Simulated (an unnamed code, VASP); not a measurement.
**InP in two plane-wave programs**

Wanted: the spread between two codes on one cell, functional and k mesh. The cell is taken from a series of runs on this material, whose earlier steps may have relaxed, scaled, displaced or heated it; both programs get it as it stands.

Calculated with the unnamed code; plane waves, with VASP 6.6.1 beside it; PBE.

### 1. The starting structure

The cell holds 2 atoms: 1 In and 1 P. Its edges and angles: a = 4.222 Å, b = 4.159 Å, c = 24.800 Å, α = 90.0°, β = 90.0°, γ = 120.5°. Vacuum lies along c.

### 2. The unnamed code: zone-centre phonons, PBE, pair 1

The unnamed code runs on its PAW soft_1 files.

Second derivatives magnify differences that forces hide, and they need a tight electronic threshold.

The input, input.yaml:

```yaml
crystal:
  lattice:
    - [4.2224802749, 0.0, 0.0]
    - [-2.1112401374, 3.5836396814, 0.0]
    - [0.0, 0.0, 24.8]
  atoms:
    - { symbol: In, position: [0.3319775903, 0.6639551807, 0.4138851926] }
    - { symbol: P, position: [0.6680224097, 0.3360448193, 0.3925664203] }
  periodic: [true, true, false]
kpoints:
  mp_grid: { grid: [9, 9, 1] }
hamiltonian:
  xc: pbe
  pseudopotentials: { kind: paw, paw: { folder: soft_1 } }
scf:
  occupations: { method: fixed }
output:
  eigenvalues: true
phonons:
  method: dfpt
```

On the command line:

```console
$ dft run input.yaml --threads 4 --pin off --max-ram 16384MiB --backend cpu --events-out ev --progress --plain --runs-dir out
```

Numbers of over 12 decimals in the logs are rounded to 6 here.

Output:

```text
zone centre: on kpoints.mp_grid the ground state, and the responses unless they are solved on pairs of k-points, stand on 25 of the mesh's 81 k-points, reduced under 2 symmetry operations, with k and −k counted as one. Each operation leaves every solved displacement unchanged or reverses it
Engine: dft, aarch64-unknown-linux-gnu
Pseudopotentials: kind: paw
Pseudopotential: In, paw, valence charge 13, recommended cutoff 420 eV (normal), soft_1/In.paw
Pseudopotential: P, paw, valence charge 5, recommended cutoff 420 eV (normal), soft_1/P.paw
Functional definition: PBE
  parameter kappa = 0.804
  parameter beta = 0.066725
  exchange = pbe_x(kappa = kappa, mu = beta*pi^2/3)
  correlation = pbe_c(beta = beta)
Crystal: 2 atoms, lattice volume = 375.270 Å³
Basis set: ecut = 420 eV, 7251 PW (Γ), exchange–correlation on 60×60×360 points (8 copies of the dense FFT grid, shifted against one another)
Bands: 13, of which v1, the nominal top of the filled ones, is band 9 counted from 1 (8 counted from 0)
Symmetry: 2 space group operations
k-points: 25 of 81 (time reversal used)
Non-local potential: In, projectors of the file, l = 0: 2, l = 1: 2, l = 2: 2, l = 3: 1
Non-local potential: P, projectors of the file, l = 0: 2, l = 1: 2, l = 2: 1
PAW form: soft (Blöchl's): semilocal exchange-correlation on the pseudo side does not see the compensation charge
PAW one-centre angular grid: In, 590 points (default); XC on 64 Gauss nodes
PAW one-centre angular grid: P, 110 points (default); XC on 64 Gauss nodes
Initial density: superposition of atomic densities (neutral atoms: chi_scale 0, normalization atom)
Initial wavefunctions: pseudopotential atomic-orbital guess
Functional: x = pbe(κ = 0.804, μ = 0.219515), c = pbe(β = 0.066725)
SCF iter   1: F=—  HF=-6353.867056 eV  |F-HF|=—  |Δ(HF+E_count)|=         —  Δρ=1.60e-2  dr2=2.56e0  ethr=3.10e-3  ⟨swp⟩=7.6  Hψ=2313  notcnv=0  defer=50
preconditioner: auto → none  [insulator: Δε(μ)=1.700 eV  Ē_g=13.744 eV  n_scr=12 (ndim 8)  ℏωp=8.1 eV  f_vac=0.771  ε∞_Penn≈1.4]
SCF iter   2: F=—  HF=-6353.629811 eV  |F-HF|=—  |Δ(HF+E_count)|=   2.37e-1  Δρ=1.15e-2  dr2=2.48e0  ethr=3.10e-3  ⟨swp⟩=4.8  Hψ=1080  notcnv=0  defer=45
SCF iter   3: F=—  HF=-6353.243384 eV  |F-HF|=—  |Δ(HF+E_count)|=   3.86e-1  Δρ=5.08e-3  dr2=2.66e-1  ethr=3.10e-3  ⟨swp⟩=4.5  Hψ=1069  notcnv=0  defer=50
SCF iter   4: F=—  HF=-6353.197113 eV  |F-HF|=—  |Δ(HF+E_count)|=   4.63e-2  Δρ=2.49e-3  dr2=2.50e-2  ethr=1.48e-3  ⟨swp⟩=2.6  Hψ=611  notcnv=0  defer=50
SCF iter   5: F=—  HF=-6353.197103 eV  |F-HF|=—  |Δ(HF+E_count)|=   1.06e-5  Δρ=5.80e-4  dr2=4.43e-3  ethr=1.39e-4  ⟨swp⟩=3.6  Hψ=732  notcnv=0  defer=50
SCF iter   6: F=—  HF=-6353.196352 eV  |F-HF|=—  |Δ(HF+E_count)|=   7.51e-4  Δρ=1.52e-4  dr2=2.81e-4  ethr=2.46e-5  ⟨swp⟩=3.6  Hψ=705  notcnv=0  defer=50
SCF iter   7: F=—  HF=-6353.196324 eV  |F-HF|=—  |Δ(HF+E_count)|=   2.73e-5  Δρ=3.67e-5  dr2=7.60e-6  ethr=1.56e-6  ⟨swp⟩=2.9  Hψ=607  notcnv=0  defer=50
SCF iter   8: F=—  HF=-6353.196325 eV  |F-HF|=—  |Δ(HF+E_count)|=   1.33e-8  Δρ=9.39e-6  dr2=8.37e-7  ethr=4.22e-8  ⟨swp⟩=3.0  Hψ=692  notcnv=0  defer=50
SCF iter   9: F=—  HF=-6353.196267 eV  |F-HF|=—  |Δ(HF+E_count)|=   5.76e-5  Δρ=3.59e-6  dr2=1.80e-7  ethr=4.65e-9  ⟨swp⟩=2.4  Hψ=588  notcnv=0  defer=50
SCF iter  10: F=—  HF=-6353.196267 eV  |F-HF|=—  |Δ(HF+E_count)|=   2.93e-8  Δρ=3.07e-7  dr2=5.42e-10  ethr=9.99e-10  ⟨swp⟩=3.0  Hψ=594  notcnv=0  defer=50
SCF iter  11: F=-6353.196267 eV  HF=-6353.196267 eV  |F-HF|=3.18e-11  |Δ(HF+E_count)|=  3.17e-10  Δρ=1.28e-7  dr2=5.07e-11  ethr=1.00e-12  ⟨swp⟩=23.0  Hψ=4457  notcnv=0
SCF 1 converged in 11 iterations: F = -6353.196267 eV  dr2 = 5.07e-11
  greatest PAW one-centre occupation: 0.982 electrons in one spin orbital (limit 2), on the In atom at site 0 (counted from 0), in its partial waves of l = 2
DFPT response loops at Γ: preconditioner auto → none (the input reference at scf.mixing.eps_inf says where Resta's filter doesn't serve); β = 0.50; Broyden in place of MSR1
SCF converged after 11 iterations
Free energy (F): -6353.196267 eV
Harris-Foulkes:  -6353.196267 eV  (|F-HF|=3.18e-11)
Internal energy: -6353.196267 eV  (E = F + TS)
E sigma→0 (E₀):  -6353.196267 eV
Fermi energy:    -5.160034 eV
--- Per-component energies (eV) ---
  E_band       = -262.686100
  E_kinetic    = 285.120945
  E_local      = -11981.258126  (includes V_loc(G=0)·N_el)
  E_nonlocal   = 359.516024
  E_hartree    = 5753.508811
  E_xc         = -214.403758
  E_vxc        = -148.356940  (∫ρ·V_xc dr)
  E_paw        = -4767.409973  (= ΣΔE_a)
  E_vpaw       = -284.725571  (= ΣTr[D̂ρ^β])
  E_aug_tail   = 0.000151  (compensation charges beyond the density's cutoff)
  E_ewald      = 4211.729660
  E_smearing   = -0.000000  (= −TS)
  E_closure    = 0.000000  (closes the sum)
  Σ components = -6353.196267   (vs F -6353.196267, Δ=0.00e0)
--- Band table (eV; the first three rows and the last of 25) ---
  k-point 0: bands = [... 5 lower, -15.2583, -7.1698, -5.3447, -5.1916, -3.8882, -1.6612 (-1.6613°), -0.2547, -0.1279]
  k-point 1: bands = [... 5 lower, -15.1480, -7.1971, -6.0805, -5.5565, -3.1382, -1.5275 (-1.5276°), -0.2731, -0.0861]
  k-point 2: bands = [... 5 lower, -14.8303, -8.0308, -6.3985, -6.0085, -2.6863, -1.5459 (-1.5459°), -0.0749, 0.3327]
  k-point 24: bands = [... 5 lower, -14.1746, -9.6314, -7.2136, -5.7299, -2.5788, -0.3990 (-0.3990°), 0.1198, 0.9597]
  ° read free of the cell's end (the report's vacuum.weakly_bound_levels)
--- Phonons (Γ-DFPT): 6 representative perturbations + reference, on 25 of 81 k-points (Σ response iterations 21) ---
  k mesh reduced under 2 symmetry operations, with k and −k counted as one. Each operation leaves every solved displacement unchanged or reverses it
  ASR residual: 1.016e-4 → 0.000e0 eV/Å²; symmetrization residual: 8.924e-6 eV/Å²
  ASR residual per site (eV/Å²): 1.02e-4 6.31e-5
  Γ frequencies (cm⁻¹): 0.00 0.00 0.00 138.51 342.80 342.80
  non-analytic LO–TO correction: not included (Born effective charges unavailable; polar crystals: no LO–TO splitting at Γ)
```

It took 19 s on 4 threads of Arm Neoverse V2, shared host; peak memory 0.97 GiB.

### 3. VASP: zone-centre phonons, PBE, pair 1

The same cell, functional and mesh now go to VASP, with its own data sets.

Lines of VASP's logs that name or quote its potential files are left out.

The input, INCAR:

```
SYSTEM = InP
PREC = Accurate
ENCUT = 500
EDIFF = 1E-08
NELM = 120
ISMEAR = 0
SIGMA = 0.01
LREAL = .FALSE.
ALGO = Normal
GGA = PE
NBANDS = 15
LORBIT = 11
LWAVE = .FALSE.
LCHARG = .FALSE.
ISIF = 2
LDIPOL = .TRUE.
IDIPOL = 3
DIPOL = 0.5 0.5 0.403
LVHAR = .TRUE.
IBRION = 8
LASPH = .TRUE.
GGA_COMPAT = .FALSE.
EFERMI = MIDGAP
NELMDL = -8
KPAR = 2
```

The input, POSCAR:

```
InP
1.0
    4.2224802749      0.0000000000      0.0000000000
   -2.1112401374      3.5836396814      0.0000000000
    0.0000000000      0.0000000000     24.8000000000
In P
1 1
Direct
    0.3319775903      0.6639551807      0.4138851926
    0.6680224097      0.3360448193      0.3925664203
```

The input, KPOINTS:

```
Automatic mesh
0
Gamma
9 9 1
0 0 0
```

The projector-augmented-wave data sets are In_d and P (PBE family, release 64).

On the command line:

```console
$ mpirun -np 2 vasp_std
```

Output:

```text
[banner, memory and clock lines left out]
running    2 mpi-ranks, on    1 nodes
 distrk:  each k-point on    1 cores,    2 groups
 distr:  one band on    1 cores,    1 groups

 POSCAR found type information on POSCAR InP
 POSCAR found :  2 types and       2 ions
 LDA part: xc-table for (Slater+PW92), standard interpolation
 POSCAR, INCAR and KPOINTS ok, starting setup
 FFT: planning ... GRIDC
 FFT: planning ... GRID_SOFT
 FFT: planning ... GRID
 WAVECAR not read
 entering main loop
       N       E                     dE             d eps       ncg     rms          rms(c)
DAV:   1     0.105954816824E+03    0.10595E+03   -0.63149E+03   854   0.791E+02
DAV:   2     0.258622536333E+01   -0.10337E+03   -0.10028E+03   904   0.208E+02
DAV:   3    -0.790311658176E+01   -0.10489E+02   -0.10434E+02   994   0.740E+01
DAV:   4    -0.820934483671E+01   -0.30623E+00   -0.30576E+00   982   0.166E+01
DAV:   5    -0.822129747847E+01   -0.11953E-01   -0.11949E-01  1165   0.258E+00
DAV:   6    -0.822168698187E+01   -0.38950E-03   -0.38949E-03  1066   0.342E-01
DAV:   7    -0.822169406082E+01   -0.70790E-05   -0.70789E-05  1165   0.499E-02
DAV:   8    -0.822169422945E+01   -0.16863E-06   -0.16868E-06  1183   0.714E-03    0.559E+00
DAV:   9    -0.758010970753E+01    0.64158E+00   -0.14226E+00  1190   0.155E+01    0.341E+00
DAV:  10    -0.754583676130E+01    0.34273E-01   -0.40558E-01  1072   0.393E+00    0.105E+00
DAV:  11    -0.753867877390E+01    0.71580E-02   -0.39533E-02  1072   0.202E+00    0.611E-01
DAV:  12    -0.753546947511E+01    0.32093E-02   -0.76758E-03  1072   0.630E-01    0.171E-01
DAV:  13    -0.753526652630E+01    0.20295E-03   -0.81131E-04  1223   0.243E-01    0.147E-01
DAV:  14    -0.753453204979E+01    0.73448E-03   -0.86504E-04  1002   0.152E-01    0.919E-02
[...]
DAV:  24    -0.753549819931E+01   -0.30955E-05   -0.63358E-08   802   0.159E-03    0.105E-03
DAV:  25    -0.753550060079E+01   -0.24015E-05   -0.81785E-08   785   0.966E-04    0.441E-04
DAV:  26    -0.753550108963E+01   -0.48884E-06   -0.90033E-09   781   0.421E-04    0.271E-04
DAV:  27    -0.753550125604E+01   -0.16642E-06   -0.31253E-09   752   0.211E-04    0.129E-04
DAV:  28    -0.753550132571E+01   -0.69667E-07   -0.10413E-09   711   0.292E-04    0.546E-05
DAV:  29    -0.753550134699E+01   -0.21283E-07   -0.32855E-10   704   0.129E-04    0.323E-05
DAV:  30    -0.753550135984E+01   -0.12848E-07   -0.10913E-11   732   0.548E-05    0.277E-05
DAV:  31    -0.753550136449E+01   -0.46455E-08    0.16209E-10   774   0.325E-05
   1 F= -.75355014E+01 E0= -.75355014E+01  d E =0.000000E+00
 Linear response reoptimize wavefunctions to high precision
DAV:   1    -0.753550136674E+01   -0.22558E-08    0.19042E-10   676   0.220E-05
DAV:   2    -0.753550136670E+01    0.44110E-10    0.21239E-10   795   0.116E-05
 Linear response DOF=           6
 Linear response progress:
  Degree of freedom:   1/  6
       N       E                     dE             d eps       ncg     rms          rms(c)
RMM:   1    -0.233183421513E+00   -0.23318E+00   -0.11797E-01  1646   0.478E+00
RMM:   2    -0.235409187230E+00   -0.22258E-02   -0.16146E-02  2123   0.113E+00    0.114E-01
RMM:   3    -0.235417931403E+00   -0.87442E-05   -0.19310E-03  2282   0.352E-01    0.640E-02
RMM:   4    -0.235249296641E+00    0.16863E-03   -0.20904E-04  2402   0.125E-01    0.352E-02
RMM:   5    -0.235218382617E+00    0.30914E-04   -0.38880E-05  2343   0.488E-02    0.605E-03
RMM:   6    -0.235220864422E+00   -0.24818E-05   -0.85472E-06  2612   0.205E-02    0.241E-03
RMM:   7    -0.235227303624E+00   -0.64392E-05   -0.11443E-06  2518   0.683E-03    0.127E-03
RMM:   8    -0.235227796640E+00   -0.49302E-06   -0.24907E-07  2499   0.306E-03    0.413E-04
RMM:   9    -0.235226414823E+00    0.13818E-05   -0.58972E-07  2714   0.139E-03    0.313E-04
RMM:  10    -0.235225383521E+00    0.10313E-05    0.20845E-07  2324   0.779E-04    0.291E-04
RMM:  11    -0.235225819523E+00   -0.43600E-06    0.88939E-08  2301   0.499E-04    0.145E-04
RMM:  12    -0.235225795447E+00    0.24077E-07    0.95321E-08  2799   0.264E-04    0.145E-04
RMM:  13    -0.235225794614E+00    0.83203E-09    0.10542E-07  2652   0.149E-04    0.152E-04
[...]
Linear response progress:
  Degree of freedom:   2/  6
       N       E                     dE             d eps       ncg     rms          rms(c)
RMM:   1    -0.232889425750E+00   -0.23289E+00   -0.11500E-01  1002   0.480E+00
RMM:   2    -0.235167130273E+00   -0.22777E-02   -0.16475E-02  1291   0.114E+00    0.115E-01
RMM:   3    -0.235158556047E+00    0.85742E-05   -0.20757E-03  1390   0.353E-01    0.616E-02
RMM:   4    -0.234990852416E+00    0.16770E-03   -0.22109E-04  1475   0.129E-01    0.367E-02
RMM:   5    -0.234954963034E+00    0.35889E-04   -0.40447E-05  1439   0.491E-02    0.472E-03
RMM:   6    -0.234954563492E+00    0.39954E-06   -0.86244E-06  1589   0.207E-02    0.229E-03
RMM:   7    -0.234958347987E+00   -0.37845E-05   -0.11924E-06  1472   0.677E-03    0.168E-03
RMM:   8    -0.234959063810E+00   -0.71582E-06   -0.31292E-07  1478   0.339E-03    0.490E-04
RMM:   9    -0.234957939208E+00    0.11246E-05   -0.10970E-07  1595   0.152E-03    0.499E-04
RMM:  10    -0.234957565950E+00    0.37326E-06    0.32439E-07  1612   0.752E-04    0.350E-04
RMM:  11    -0.234957379786E+00    0.18616E-06    0.16609E-07  1502   0.427E-04    0.897E-05
[...]
RMM:  12    -0.239665565428E+00    0.25389E-05   -0.14320E-06  1437   0.316E-03    0.673E-04
RMM:  13    -0.239662721658E+00    0.28438E-05   -0.38957E-07  1547   0.170E-03    0.288E-04
RMM:  14    -0.239658379769E+00    0.43419E-05   -0.20017E-07  1451   0.106E-03    0.207E-04
[...]
RMM:  19    -0.239654690484E+00   -0.46300E-06   -0.15380E-09  1578   0.126E-04    0.236E-05
RMM:  20    -0.239654901486E+00   -0.21100E-06    0.19319E-10  1453   0.849E-05    0.910E-06
RMM:  21    -0.239655374671E+00   -0.47319E-06   -0.34836E-10  1581   0.615E-05    0.661E-06
RMM:  22    -0.239655713559E+00   -0.33889E-06    0.62313E-11  1511   0.416E-05    0.502E-06
RMM:  23    -0.239655806033E+00   -0.92474E-07   -0.27835E-10  1511   0.273E-05    0.289E-06
RMM:  24    -0.239655877826E+00   -0.71793E-07   -0.24012E-10  1496   0.221E-05    0.210E-06
RMM:  25    -0.239655892359E+00   -0.14533E-07    0.15386E-11  1438   0.198E-05    0.166E-06
RMM:  26    -0.239655894416E+00   -0.20577E-08   -0.20485E-10  1487   0.181E-05    0.137E-06
 first order change of Fermi-energy   0.11272E+01
 force on displaced ion       1 direction 3 :   0.000   0.038  -0.761
 Linear response progress:
  Degree of freedom:   4/  6
       N       E                     dE             d eps       ncg     rms          rms(c)
RMM:   1    -0.512936599742E-01   -0.51294E-01    0.34889E-02  2671   0.194E+00
RMM:   2    -0.477675270377E-01    0.35261E-02    0.30828E-03  2238   0.755E-01    0.167E-01
RMM:   3    -0.489592861732E-01   -0.11918E-02   -0.17861E-03  2174   0.277E-01    0.718E-02
RMM:   4    -0.492732035495E-01   -0.31392E-03   -0.24044E-04  2236   0.109E-01    0.221E-02
RMM:   5    -0.493257340953E-01   -0.52531E-04   -0.18334E-05  2400   0.345E-02    0.122E-02
RMM:   6    -0.493220958537E-01    0.36382E-05   -0.69501E-06  2379   0.151E-02    0.459E-03
RMM:   7    -0.493338865233E-01   -0.11791E-04   -0.10333E-06  2314   0.654E-03    0.158E-03
RMM:   8    -0.493443567883E-01   -0.10470E-04   -0.56082E-07  2531   0.340E-03    0.109E-03
RMM:   9    -0.493457510181E-01   -0.13942E-05    0.10316E-06  2565   0.162E-03    0.502E-04
RMM:  10    -0.493452907677E-01    0.46025E-06    0.72520E-07  2475   0.655E-04    0.312E-04
RMM:  11    -0.493452530692E-01    0.37699E-07   -0.18893E-07  2565   0.305E-04    0.814E-05
RMM:  12    -0.493452831119E-01   -0.30043E-07   -0.27943E-07  2759   0.126E-04    0.634E-05
RMM:  13    -0.493453261532E-01   -0.43041E-07    0.28883E-08  2601   0.506E-05    0.384E-05
RMM:  14    -0.493453080742E-01    0.18079E-07    0.97023E-10  2486   0.335E-05    0.221E-05
RMM:  15    -0.493452956730E-01    0.12401E-07   -0.39802E-08  2557   0.164E-05    0.861E-06
RMM:  16    -0.493452915069E-01    0.41661E-08    0.35916E-10  2405   0.108E-05    0.220E-06
 first order change of Fermi-energy  -0.39285E-03
 force on displaced ion       2 direction 1 : -10.406   0.004  -0.003
 Linear response progress:
  Degree of freedom:   5/  6
       N       E                     dE             d eps       ncg     rms          rms(c)
RMM:   1    -0.510774435060E-01   -0.51077E-01    0.33223E-02  1609   0.193E+00
RMM:   2    -0.475774777268E-01    0.35000E-02    0.25652E-03  1369   0.761E-01    0.164E-01
RMM:   3    -0.487422598533E-01   -0.11648E-02   -0.17958E-03  1351   0.279E-01    0.701E-02
RMM:   4    -0.490505137198E-01   -0.30825E-03   -0.23537E-04  1367   0.108E-01    0.219E-02
RMM:   5    -0.491096345647E-01   -0.59121E-04   -0.22262E-05  1465   0.367E-02    0.119E-02
RMM:   6    -0.491107345087E-01   -0.10999E-05   -0.64012E-06  1444   0.141E-02    0.448E-03
RMM:   7    -0.491210705573E-01   -0.10336E-04   -0.98847E-07  1422   0.620E-03    0.151E-03
RMM:   8    -0.491312098856E-01   -0.10139E-04   -0.44427E-07  1537   0.332E-03    0.974E-04
RMM:   9    -0.491321905997E-01   -0.98071E-06   -0.13544E-07  1563   0.152E-03    0.425E-04
RMM:  10    -0.491319719503E-01    0.21865E-06    0.45884E-07  1586   0.613E-04    0.186E-04
RMM:  11    -0.491319739929E-01   -0.20426E-08   -0.23942E-08  1604   0.279E-04    0.192E-04
 first order change of Fermi-energy   0.20502E-02
 force on displaced ion       2 direction 2 :  -0.000 -10.395   0.044
 Linear response progress:
  Degree of freedom:   6/  6
       N       E                     dE             d eps       ncg     rms          rms(c)
RMM:   1    -0.594496312888E-01   -0.59450E-01    0.12279E-02  1618   0.134E+00
RMM:   2    -0.592035348686E-01    0.24610E-03   -0.13649E-03  1467   0.332E-01    0.888E-02
RMM:   3    -0.587200872778E-01    0.48345E-03   -0.12391E-03  1462   0.184E-01    0.382E-02
RMM:   4    -0.587786986098E-01   -0.58611E-04   -0.10465E-04  1545   0.718E-02    0.263E-02
RMM:   5    -0.588953765430E-01   -0.11668E-03   -0.16631E-05  1377   0.284E-02    0.724E-03
RMM:   6    -0.589712395577E-01   -0.75863E-04   -0.46852E-06  1471   0.139E-02    0.332E-03
RMM:   7    -0.590282294972E-01   -0.56990E-04   -0.16214E-06  1362   0.736E-03    0.151E-03
RMM:   8    -0.590670660568E-01   -0.38837E-04   -0.13475E-06  1471   0.518E-03    0.107E-03
RMM:   9    -0.590800749251E-01   -0.13009E-04   -0.90244E-07  1395   0.295E-03    0.489E-04
RMM:  10    -0.590891858717E-01   -0.91109E-05   -0.46310E-07  1373   0.202E-03    0.357E-04
RMM:  11    -0.590875398769E-01    0.16460E-05   -0.24678E-07  1548   0.133E-03    0.251E-04
RMM:  12    -0.590870849661E-01    0.45491E-06   -0.35224E-07  1541   0.843E-04    0.203E-04
RMM:  13    -0.590840128803E-01    0.30721E-05   -0.25318E-07  1454   0.741E-04    0.630E-05
RMM:  14    -0.590836571462E-01    0.35573E-06   -0.26765E-07  1562   0.326E-04    0.913E-05
[...]
RMM:  18    -0.590824066491E-01   -0.56121E-07    0.67491E-09  1543   0.624E-05    0.281E-05
RMM:  19    -0.590825270908E-01   -0.12044E-06    0.10668E-08  1561   0.300E-05    0.215E-05
RMM:  20    -0.590827845923E-01   -0.25750E-06   -0.96666E-09  1550   0.308E-05    0.570E-06
RMM:  21    -0.590829088179E-01   -0.12423E-06    0.85167E-09  1579   0.171E-05    0.262E-06
RMM:  22    -0.590830784681E-01   -0.16965E-06    0.53025E-09  1578   0.173E-05    0.391E-06
RMM:  23    -0.590831039594E-01   -0.25491E-07    0.13744E-10  1426   0.104E-05    0.277E-06
RMM:  24    -0.590831150566E-01   -0.11097E-07    0.15735E-09  1425   0.103E-05    0.384E-07
RMM:  25    -0.590831188393E-01   -0.37827E-08   -0.10373E-08  1308   0.945E-06    0.388E-07
 first order change of Fermi-energy  -0.42184E+00
 force on displaced ion       2 direction 3 :   0.000   0.051  -2.107
 Linear response finished
```

### Rerun: the dipole correction in a response run

The input of VASP's phonon run in step 3 combines linear response (IBRION = 8) with the dipole correction (LDIPOL). VASP doesn't warn of that, but in this version the combination can spoil the modes that move atoms along the normal. The modes show it: a free slab can be moved in any direction at no cost, so three of them must be zero, yet only two lie within 10 cm⁻¹ of zero.

The rerun leaves the dipole correction out. Changes to INCAR:

```diff
-LDIPOL = .TRUE.
-IDIPOL = 3
-DIPOL = 0.5 0.5 0.403
-LVHAR = .TRUE.
-KPAR = 2
+KPAR = 4
```

KPAR shares the k points among the ranks. The runs of the test:

| run | LDIPOL |
| --- | --- |
| first run | on |
| rerun | off |
| finite displacements | on |

The modes in cm⁻¹, with imaginary ones negative and each column sorted, so that a row need not be the same vibration throughout:

| no. | first run | rerun | finite displacements | unnamed code, unchanged |
| --- | --- | --- | --- | --- |
| 1 | -21.3 | -0.6 | -0.3 | 0.0 |
| 2 | -0.1 | -0.1 | -0.1 | 0.0 |
| 3 | 0.0 | 0.0 | 0.0 | 0.0 |
| 4 | 144.1 | 138.7 | 139.1 | 138.5 |
| 5 | 340.4 | 340.5 | 340.6 | 342.8 |
| 6 | 340.6 | 340.5 | 340.6 | 342.8 |

Finite displacements (IBRION = 6) are an independent check, and do work with the dipole correction. Row by row, the rerun and that check differ by at most 0.5 cm⁻¹. Differences are taken before rounding. The first run was on 2 MPI ranks of Intel Xeon Platinum 8375C at 2.90GHz (Ice Lake), shared host. The new runs used another build of VASP 6.6.1, on 4 MPI ranks of AMD EPYC (Zen 3) in a virtual machine, shared host.

Row by row, the first run and the rerun differ most at no. 1 (-21.3 against -0.6 cm⁻¹) and no. 4 (144.1 against 138.7 cm⁻¹). Row by row, the rerun and the unnamed code differ by at most 2.4 cm⁻¹. These values supersede the first ones. Other numbers and conclusions above still rest on the first settings, and may be off too.

[end of part 1 of 2]

[Lines on the potential files, build, host, timing and source positions are cut from VASP's logs without a mark.]

[Logs are printed without paths, hosts, clocks, repeated set-up lines and the standing remarks that a program may print on its own settings, such as how far it seeks lower states.]

[Hosts, paths, dates, database ids (printed as entryN), source tags and the programs' standing remarks are cut or masked in the printed files.]

[VASP runs that did not converge can be left out without a line of their own.]
